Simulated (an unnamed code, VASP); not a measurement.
## TiTe2: VASP beside the unnamed code

Wanted: the spread between two codes on one cell, functional and k mesh. Of the first pair: The structure shown is the start of the unnamed-code relaxation below; VASP solves that cell, so the two are compared at the walk's first step.

Main program and level: unnamed code; plane waves, with VASP 6.6.1 beside it; LDA.

## 1. The starting structure

The cell holds 3 atoms: 1 Ti and 2 Te. Its edges and angles: a = 3.730 Å, b = 3.730 Å, c = 31.000 Å, α = 90.0°, β = 90.0°, γ = 120.0°. Vacuum lies along c. The height across the vacuum is the one that the program set for its solve, not the one typed.

## 2. The unnamed code: relaxation, LDA

The unnamed code runs on its default PAW (the set named soft_2) files.

The two programs are compared at the cell with which this relaxation starts, whose forces are those of its first step.

File input.yaml:

```yaml
crystal:
  lattice:
    - [3.73, 0.0, 0.0]
    - [-1.865, 3.23027, 0.0]
    - [0.0, 0.0, 20.0]
  atoms:
    - { symbol: Ti, position: [0.333333, 0.666667, 0.5] }
    - { symbol: Te, position: [0.666667, 0.333333, 0.59] }
    - { symbol: Te, position: [0.666667, 0.333333, 0.41] }
  periodic: [true, true, false]
kpoints:
  mp_grid: { grid: [6, 6, 1] }
hamiltonian:
  xc: lda
scf:
  occupations: { method: gaussian, width: 0.1 }
output:
  forces: true
  stress: true
  eigenvalues: true
relax:
  adjacent_minimum: "off"
  f_tol: 0.05
  max_steps: 80
  cell: { stress_2d_tol: 0.02 }
```

Launch:

```sh
$ dft run input.yaml --threads 8 --pin off --max-ram 14336MiB --backend cpu --events-out ev --progress --plain --runs-dir out
```

Numbers of over 12 decimals in the logs are rounded to 6 here.

Output:

```text
Warning: crystal.periodic: the lattice vector that does not repeat stood 0.000° off the slab's normal, 20.000 Å along it as the deck builds it. The run solves the slab on a vector along the normal, 31.000 Å long, with every atom where it was (on the deck's vector they left 16.40 Å outside them, and the widest stretch free of ions among them is 1.80 Å). A fractional position that the run reports is one of the run's ce [...]
Warning: the atoms were moved onto the symmetric positions of the space group found under crystal.symmetry.tolerance 1.0e-5 (fractional; no operation is sought that the atoms, as they stand in a round, miss by more than twice it, and no atom is moved by as much as it), and the run uses the moved positions. Before a round's move an operation carried an atom to 4.97e-6 Å from where it should land, the largest such dist [...]
[...]
Crystal: 3 atoms, lattice volume = 353.019 Å³
Basis set: ecut = 420 eV, 6775 PW (Γ)
iter 1 solved again at ethr=7.06e-5 eV; its pass at ethr=3.10e-3 eV (dr2=3.11e-2 eV) is discarded
SCF iter   1: F=—  HF=-16106.270121 eV  |F-HF|=—  |Δ(HF+E_count)|=         —  Δρ=1.51e-3  dr2=3.11e-2  ethr=7.06e-5  ⟨swp⟩=2.0  Hψ=1354  notcnv=0
preconditioner: auto → LDOS  [insulator: Δε(μ)=0.199 eV  Ē_g=6.313 eV  σ=0.100 eV  W_gap=0.61  n_scr=18 (ndim 8)  ℏωp=7.9 eV  f_vac=0.750  D(μ)=2.12/eV (n_scr^D=10)  ε∞_Penn≈2.6  β→1.0]
SCF iter   2: F=—  HF=-16106.269896 eV  |F-HF|=—  |Δ(HF+E_count)|=   2.25e-4  Δρ=1.56e-3  dr2=3.10e-2  ethr=7.06e-5  ⟨swp⟩=2.9  Hψ=291  notcnv=0
SCF iter   3: F=—  HF=-16106.266985 eV  |F-HF|=—  |Δ(HF+E_count)|=   2.91e-3  Δρ=2.23e-4  dr2=2.32e-4  ethr=7.04e-5  ⟨swp⟩=2.0  Hψ=245  notcnv=0
SCF iter   4: F=—  HF=-16106.266989 eV  |F-HF|=—  |Δ(HF+E_count)|=   3.32e-6  Δρ=8.62e-5  dr2=6.74e-5  ethr=5.27e-7  ⟨swp⟩=3.9  Hψ=389  notcnv=0
SCF iter   5: F=—  HF=-16106.266971 eV  |F-HF|=—  |Δ(HF+E_count)|=   1.78e-5  Δρ=1.67e-5  dr2=6.73e-6  ethr=1.53e-7  ⟨swp⟩=3.7  Hψ=400  notcnv=0
SCF iter   6: F=—  HF=-16106.266970 eV  |F-HF|=—  |Δ(HF+E_count)|=   5.41e-7  Δρ=9.59e-6  dr2=1.20e-6  ethr=1.53e-8  ⟨swp⟩=3.0  Hψ=289  notcnv=0
SCF iter   7: F=-16106.266970 eV  HF=-16106.266970 eV  |F-HF|=1.27e-7  |Δ(HF+E_count)|=   7.70e-8  Δρ=2.86e-6  dr2=1.64e-7  ethr=6.82e-10  ⟨swp⟩=10.7  Hψ=996  notcnv=0
SCF 4 converged in 7 iterations: F = -16106.266970 eV  dr2 = 1.64e-7
relax step   4: F+E_penalty+E_count = -16106.26697001 eV  Δ(F+E_penalty+E_count) = -7.713e-3 eV  max|allowed force component| = 3.168e-2 eV/Å  Δτ_max = 0.0036 Å  P = +0.078 N/m  Ω = 353.019 Å³  energy of the carried Pulay correction = +1.067e-3 eV  fix = [c, alpha, beta]  reactions: c +0.000 N/m  (7 SCF iters, dr2 threshold 3.00e-7 eV, accepted)
[...]
relax step   5: F+E_penalty+E_count = -16106.26705542 eV  Δ(F+E_penalty+E_count) = -8.540e-5 eV  max|allowed force component| = 1.202e-3 eV/Å  Δτ_max = 0.0024 Å  P = -0.001 N/m  Ω = 353.259 Å³  energy of the carried Pulay correction = +1.054e-3 eV  fix = [c, alpha, beta]  reactions: c -0.000 N/m  (6 SCF iters, dr2 threshold 8.18e-9 eV, accepted)
[...]
relax step   6: F+E_penalty+E_count = -16106.26611780 eV  Δ(F+E_penalty+E_count) = +9.376e-4 eV  max|allowed force component| = 1.275e-3 eV/Å  Δτ_max = 0.0000 Å  P = -0.006 N/m  Ω = 353.259 Å³  fix = [c, alpha, beta]  reactions: c -0.000 N/m  stress off target by 5.90e-3 N/m on what of the cell is left free  SCF on the basis re-selected at this cell (its energy is not comparable with the rows above)  (8 SCF iters)
basis re-selected at this cell: Δ(F+E_penalty+E_count) = +9.376e-4 eV, ΔP = -0.005 N/m vs the last step (what re-selecting the basis moved, of the pressure what is left beyond the Pulay correction that the steps carried, after the strain that the cell walked since its last selection, with what the two solves' SCF thresholds leave and, on support functions, any second-order correction that the steps lacked; it is no m [...]
SCF converged after 8 iterations
Free energy (F): -16106.266118 eV
Harris-Foulkes:  -16106.266118 eV  (|F-HF|=2.91e-11)
Internal energy: -16106.255792 eV  (E = F + TS)
E sigma→0 (E₀):  -16106.260955 eV
Entropy (-TS):   -0.010325 eV (-3.442 meV/atom)
Fermi energy:    -5.454737 eV
--- Per-component energies (eV) ---
  E_band       = -1336.115587
  E_kinetic    = 638.176452
  E_local      = -94158.317538  (includes V_loc(G=0)·N_el)
  E_nonlocal   = -596.518383
  E_hartree    = 47025.446908
  E_xc         = -345.370439
  E_vxc        = -332.688439  (∫ρ·V_xc dr)
  E_paw        = -10019.732297  (= ΣΔE_a)
  E_vpaw       = -937.661141  (= ΣTr[D̂ρ^β])
  E_aug_tail   = -0.000343  (compensation charges beyond the density's cutoff)
  E_ewald      = 41348.376575
  E_core_change = 1.683273  (= ΣΔE_core)
  E_smearing   = -0.010325  (= −TS)
  E_closure    = -0.000000  (closes the sum)
  Σ components = -16106.266118   (vs F -16106.266118, Δ=0.00e0)
--- Forces (eV/Å), atoms counted from 1 ---
  atom   1  Ti     0.00000000     0.00000000    -0.00000000
  atom   2  Te     0.00000000     0.00000000     0.00127547
  atom   3  Te     0.00000000     0.00000000    -0.00127547
  max |Σ_I F_I| component: 2.08e-17 eV/Å
--- 2D stress c σ (N/m, compression-positive) ---
       -0.005903      -0.000000       0.000000
        0.000000      -0.005903       0.000000
        0.000000       0.000000      -0.000000
  P = ½ c Tr σ = -0.0059 N/m
--- Band table (eV; the first three rows and the last of 7) ---
  k-point 0: bands = ["-61.8166", "-41.4214", "-41.4214", "-41.4173", "-41.4173", "-41.3726", "-41.3726", "-41.3669", "-41.3669", "-41.3598", "-41.3490", "-38.3892", "-38.3892", "-38.3436", "-17.5624", "-16.6557", "-9.7527", "-6.6760", "-6.1642", "-6.1642", "-5.3724", "-5.3724", "-4.7685", "-2.3507", "-2.3507", "-2.2000", "-2.2000"]
  k-point 1: bands = ["-61.8153", "-41.4204", "-41.4186", "-41.4175", "-41.4137", "-41.3735", "-41.3734", "-41.3695", "-41.3672", "-41.3580", "-41.3469", "-38.4074", "-38.3928", "-38.3366", "-17.2389", "-16.4006", "-9.4045", "-7.1505", "-6.8706", "-6.0209", "-5.8968", "-5.8009", "-4.8920", "-3.2179", "-3.0565", "-2.7575", "-2.1476"]
  k-point 2: bands = ["-61.8128", "-41.4216", "-41.4184", "-41.4098", "-41.4065", "-41.3750", "-41.3750", "-41.3742", "-41.3678", "-41.3544", "-41.3427", "-38.4437", "-38.4000", "-38.3226", "-16.4326", "-15.7709", "-9.1939", "-8.5371", "-8.3720", "-6.4636", "-6.2686", "-5.7615", "-5.3647", "-3.4949", "-3.4633", "-2.6778", "-1.9374"]
  k-point 6: bands = ["-61.8108", "-41.4165", "-41.4107", "-41.4092", "-41.4087", "-41.3808", "-41.3746", "-41.3720", "-41.3706", "-41.3524", "-41.3401", "-38.4480", "-38.4281", "-38.3121", "-15.6325", "-15.1463", "-9.1506", "-8.9332", "-8.8830", "-8.0401", "-7.8725", "-6.2309", "-4.6242", "-3.8742", "-3.0911", "-2.9503", "-1.7305"]
--- Relaxed structure (5 steps of the walk, 4 accepted, 1 SCFs on fresh bases) ---
  F+E_penalty+E_count = -16106.26611780 eV   max|allowed force component| = 1.275e-3 eV/Å   (the final SCF, on the basis selected at the relaxed cell)
  cell:  # Å, volume = 353.2595 Å³
    - [3.627444, 0.0, 0]
    - [-1.813722, 3.141459, 0]
    - [0, 0, 31.0]
  atoms:
    - { symbol: Ti, position: [0.333333, 0.666667, 0.322581] }
    - { symbol: Te, position: [0.666667, 0.333333, 0.379765] }
    - { symbol: Te, position: [0.666667, 0.333333, 0.265396] }
```

Run time: 8.7 s. Hardware: 8 threads of Arm Neoverse V1, shared host.

The column dr2 measures how far the density is from self-consistency, as an energy; F and HF (Harris–Foulkes) agree once it is small.

## 3. VASP: single point, LDA, start cell, pair 1

The same cell, functional (in two slightly different forms), mesh and smearing now go to VASP, with its own data sets.

Lines of VASP's logs that name or quote its potential files are left out.

File INCAR:

```
SYSTEM = TiTe2
PREC = Accurate
ENCUT = 400
EDIFF = 1E-06
NELM = 120
ISMEAR = 0
SIGMA = 0.1
LREAL = .FALSE.
ALGO = Normal
GGA = PW92
NBANDS = 18
LASPH = .TRUE.
LORBIT = 11
LWAVE = .FALSE.
LCHARG = .FALSE.
ISIF = 2
LDIPOL = .TRUE.
IDIPOL = 3
DIPOL = 0.5 0.5 0.323
LVHAR = .TRUE.
GGA_COMPAT = .FALSE.
NELMDL = -8
KPAR = 2
```

File POSCAR:

```
TiTe2
1.0
    3.7299970000      0.0000000000      0.0000000000
   -1.8649990000      3.2302720000      0.0000000000
    0.0000000000      0.0000000000     31.0000000000
Ti Te
1 2
Direct
    0.3333334743      0.6666667699      0.3225806452
    0.6666668076      0.3333334366      0.3806451613
    0.6666668076      0.3333334366      0.2645161290
```

File KPOINTS:

```
Automatic mesh
0
Gamma
6 6 1
0 0 0
```

Potentials, in the order of the species: Ti_sv and Te (LDA family, release 64).

Launch:

```sh
$ mpirun -np 2 vasp_std
```

Output:

```text
[banner, memory and clock lines left out]
running    2 mpi-ranks, on    1 nodes
 distrk:  each k-point on    1 cores,    2 groups
 distr:  one band on    1 cores,    1 groups

 POSCAR found type information on POSCAR TiTe
 POSCAR found :  2 types and       3 ions
|                                                                             |
|               ----> ADVICE to this user running VASP <----                  |
|                                                                             |
|     You enforced a specific xc type in the INCAR file but a different       |
|     [... a line on the potential file left out ...]
|     I HOPE YOU KNOW WHAT YOU ARE DOING!                                     |
|                                                                             |

 LDA part: xc-table for (Slater(with rela. corr.)+PW92), standard interpolation
 POSCAR, INCAR and KPOINTS ok, starting setup
 FFT: planning ... GRIDC
 FFT: planning ... GRID_SOFT
 FFT: planning ... GRID
 WAVECAR not read
 entering main loop
       N       E                     dE             d eps       ncg     rms          rms(c)
DAV:   1     0.132322181777E+03    0.13232E+03   -0.91844E+03   308   0.797E+02
DAV:   2    -0.305539424457E+01   -0.13538E+03   -0.13320E+03   358   0.209E+02
DAV:   3    -0.191834222973E+02   -0.16128E+02   -0.15958E+02   468   0.660E+01
DAV:   4    -0.199863775615E+02   -0.80296E+00   -0.79957E+00   326   0.147E+01
DAV:   5    -0.200536954085E+02   -0.67318E-01   -0.67228E-01   390   0.354E+00
DAV:   6    -0.200547851653E+02   -0.10898E-02   -0.10892E-02   334   0.484E-01
DAV:   7    -0.200548212117E+02   -0.36046E-04   -0.36045E-04   392   0.758E-02
DAV:   8    -0.200548215449E+02   -0.33324E-06   -0.33346E-06   344   0.839E-03    0.119E+01
DAV:   9    -0.208172751383E+02   -0.76245E+00   -0.44168E+01   296   0.398E+01    0.177E+01
DAV:  10    -0.182489790094E+02    0.25683E+01   -0.51240E+01   342   0.401E+01    0.667E+00
DAV:  11    -0.177654630655E+02    0.48352E+00   -0.14584E+00   292   0.809E+00    0.314E+00
DAV:  12    -0.176311517772E+02    0.13431E+00   -0.11337E+00   358   0.685E+00    0.149E+00
DAV:  13    -0.176290078530E+02    0.21439E-02   -0.23470E-01   290   0.384E+00    0.977E-01
DAV:  14    -0.176201252557E+02    0.88826E-02   -0.67328E-02   282   0.191E+00    0.273E-01
[...]
DAV:  19    -0.176202219626E+02   -0.24055E-03   -0.16436E-04   304   0.801E-02    0.244E-02
DAV:  20    -0.176203236141E+02   -0.10165E-03   -0.19035E-05   294   0.206E-02    0.344E-02
DAV:  21    -0.176204096166E+02   -0.86002E-04   -0.48929E-06   260   0.711E-03    0.166E-02
DAV:  22    -0.176204353048E+02   -0.25688E-04   -0.58604E-06   276   0.156E-02    0.550E-03
DAV:  23    -0.176204564305E+02   -0.21126E-04   -0.22443E-06   242   0.746E-03    0.419E-03
DAV:  24    -0.176204638022E+02   -0.73717E-05   -0.40893E-07   222   0.330E-03    0.586E-03
DAV:  25    -0.176204672943E+02   -0.34921E-05   -0.20965E-07   168   0.294E-03    0.200E-03
DAV:  26    -0.176204678461E+02   -0.55189E-06   -0.41027E-08   150   0.116E-03
   1 F= -.17620468E+02 E0= -.17616150E+02  d E =-.863535E-02
```

From OUTCAR (step 3):

```text
ion  position               nearest neighbor table
   1  0.333  0.667  0.323-   2 2.81   3 2.81   2 2.81   3 2.81   2 2.81   3 2.81
   2  0.667  0.333  0.381-   1 2.81   1 2.81   1 2.81   3 3.60
   3  0.667  0.333  0.265-   1 2.81   1 2.81   1 2.81   2 3.60

  LATTYP: Found a hexagonal cell.
 ALAT       =     3.7299970000
 C/A-ratio  =     8.3109986416

 Subroutine GETGRP returns: Found 12 space group operations
 (whereof  6 operations were pure point group operations)

The static configuration has the point symmetry C_3v.
 The point group associated with its full space group is D_3h.

 Found      7 irreducible k-points:

   k-points           NKPTS =      7   k-points in BZ     NKDIM =      7   number of bands    NBANDS=     18

   dimension x,y,z NGX =    24 NGY =   24 NGZ =  210
   dimension x,y,z NGXF=    48 NGYF=   48 NGZF=  420

   ENCUT  =  400.0 eV  29.40 Ry    5.42 a.u.   6.08  6.08 50.55*2*pi/ulx,y,z

   NELECT =      24.0000    total number of electrons

 k-points in reciprocal lattice and weights: Automatic mesh
   0.00000000  0.00000000  0.00000000       0.028
   0.16666667  0.00000000  0.00000000       0.167
   0.33333333  0.00000000  0.00000000       0.167
   0.50000000  0.00000000  0.00000000       0.083
   0.16666667  0.16666667  0.00000000       0.167
   0.33333333  0.16666667  0.00000000       0.333
   0.33333333  0.33333333  0.00000000       0.056

 dipolmoment           0.000000      0.000000      0.000007 electrons x Angstroem

 average (electrostatic) potential at core
       1 -84.0937       2 -97.3449       3 -97.3449

 E-fermi :  -2.9492

 k-point     1 :       0.0000    0.0000    0.0000
  band No.  band energies     occupation
    ...
      8      -4.0196      2.00000
      9      -3.7030      2.00000
     10      -3.7030      2.00000
     11      -2.9627      1.15173
     12      -2.9627      1.15173
     13      -2.2567      0.00000
     14      -0.1728      0.00000
     15      -0.1728      0.00000
     16      -0.0651      0.00000
     17      -0.0651      0.00000
    ...

 k-point     2 :       0.1667    0.0000    0.0000
  band No.  band energies     occupation
    ...
      8      -4.6286      2.00000
      9      -4.2439      2.00000
     10      -3.5820      2.00000
     11      -3.4071      2.00000
     12      -3.3504      2.00000
     13      -2.4004      0.00000
     14      -0.9208      0.00000
     15      -0.7928      0.00000
     16      -0.5518      0.00000
     17       0.0205      0.00000
    ...

 k-point     3 :       0.3333    0.0000    0.0000
  band No.  band energies     occupation
    ...
      8      -5.8948      2.00000
      9      -5.6716      2.00000
     10      -3.9525      2.00000
     11      -3.6956      2.00000
     12      -3.3615      2.00000
     13      -2.8331      0.10055
     14      -1.1924      0.00000
     15      -1.1660      0.00000
     16      -0.4209      0.00000
     17       0.2318      0.00000
    ...

  Total       -2.1640255     -2.1640253     -2.1367732      0.0000003      0.0000000      0.0000000
  in kB       -9.2824727     -9.2824718     -9.1655754      0.0000014      0.0000000      0.0000000
  external PRESSURE =      -9.2435066 kB  Pullay stress =       0.0000000 kB

  energy-cutoff  :      400.00
  volume of cell :      373.52
      direct lattice vectors                 reciprocal lattice vectors
     3.729997000  0.000000000  0.000000000     0.268096730  0.154785769  0.000000000
    -1.864999000  3.230272000  0.000000000     0.000000000  0.309571454  0.000000000
     0.000000000  0.000000000 31.000000000     0.000000000  0.000000000  0.032258065

 POSITION                                       TOTAL-FORCE (eV/Angst)
 -----------------------------------------------------------------------------------
     -0.00000      2.15352     10.00000        -0.000000     -0.000000      0.000000
      1.86500      1.07676     11.80000         0.000000      0.000000     -0.574391
      1.86500      1.07676      8.20000         0.000000      0.000000      0.574391
 -----------------------------------------------------------------------------------
    total drift:                               -0.000792     -0.000800      0.000170

  FREE ENERGIE OF THE ION-ELECTRON SYSTEM (eV)
  ---------------------------------------------------
  free  energy   TOTEN  =       -17.6204678461 eV

  energy  without entropy=      -17.6118325009  energy(sigma->0) =      -17.61615017

 vacuum level on the upper side and lower side of the slab         2.550         2.550

 total charge
# of ion       s       p       d       tot
------------------------------------------
    1        2.161   6.109   1.889  10.158
    2        1.389   2.000   0.034   3.423
    3        1.389   2.000   0.034   3.423
--------------------------------------------------
tot          4.939  10.109   1.957  17.004

[... 3 further parts left out ...]
```

The gap is under twice the smearing width, so the edge states are partly filled and the run can't tell a small gap from a semimetal.

## 4. Side by side

Known differences besides the potentials themselves: the unnamed code cuts the interaction across the vacuum, VASP repeats the sheet with a dipole correction (LDIPOL); the data sets hold 44 valence electrons in the unnamed code (on its default PAW (the set named soft_2) files) and 24 in VASP; VASP's log shows a relativistic correction to its local exchange, the unnamed code's none; the unnamed code takes its cutoff from its data sets, VASP runs at 400 eV. Total energies have different zeros and are not compared.

Forces (eV/Å; atoms numbered as in POSCAR):

```csv
atom,"unnamed code x, y, z","VASP x, y, z"
Ti1,"0.000, 0.000, 0.000","0.000, 0.000, 0.000"
Te2,"0.000, 0.000, -0.606","0.000, 0.000, -0.574"
Te3,"0.000, 0.000, 0.606","0.000, 0.000, 0.574"
```

The forces differ by 15 meV/Å r.m.s., which is 5.5 % of the r.m.s. force of 0.271 eV/Å (both taken over all components). Where the cell holds vacuum, a pressure given here is an average over it and none of the material.

## 5. Other set-ups

Further runs change the set-up of one program: the unnamed code's method, potentials or start, or VASP's data sets, cutoff or form of LDA. The table gives that difference for each run.

```
                                                           run  r.m.s. force difference (meV/Å)
                                                      as above                               15
VASP with the data sets Ti and Te_sv_GW and a cutoff of 520 eV                               19
```

## 6. The unnamed code: relaxation, LDA

This run makes the geometry at which the two programs are then compared.

The structure compared here is the end of the unnamed-code relaxation.

This is the run of step 2 again, met here at its other cell.

(Continued in part 2 of 2.)

[Lines on the potential files, build, host, timing and source positions are cut from VASP's logs without a mark.]

[Logs are printed without paths, hosts, clocks, repeated set-up lines and the standing remarks that a program may print on its own settings, such as how far it seeks lower states.]

[Hosts, paths, dates, database ids (printed as entryN), source tags and the programs' standing remarks are cut or masked in the printed files.]
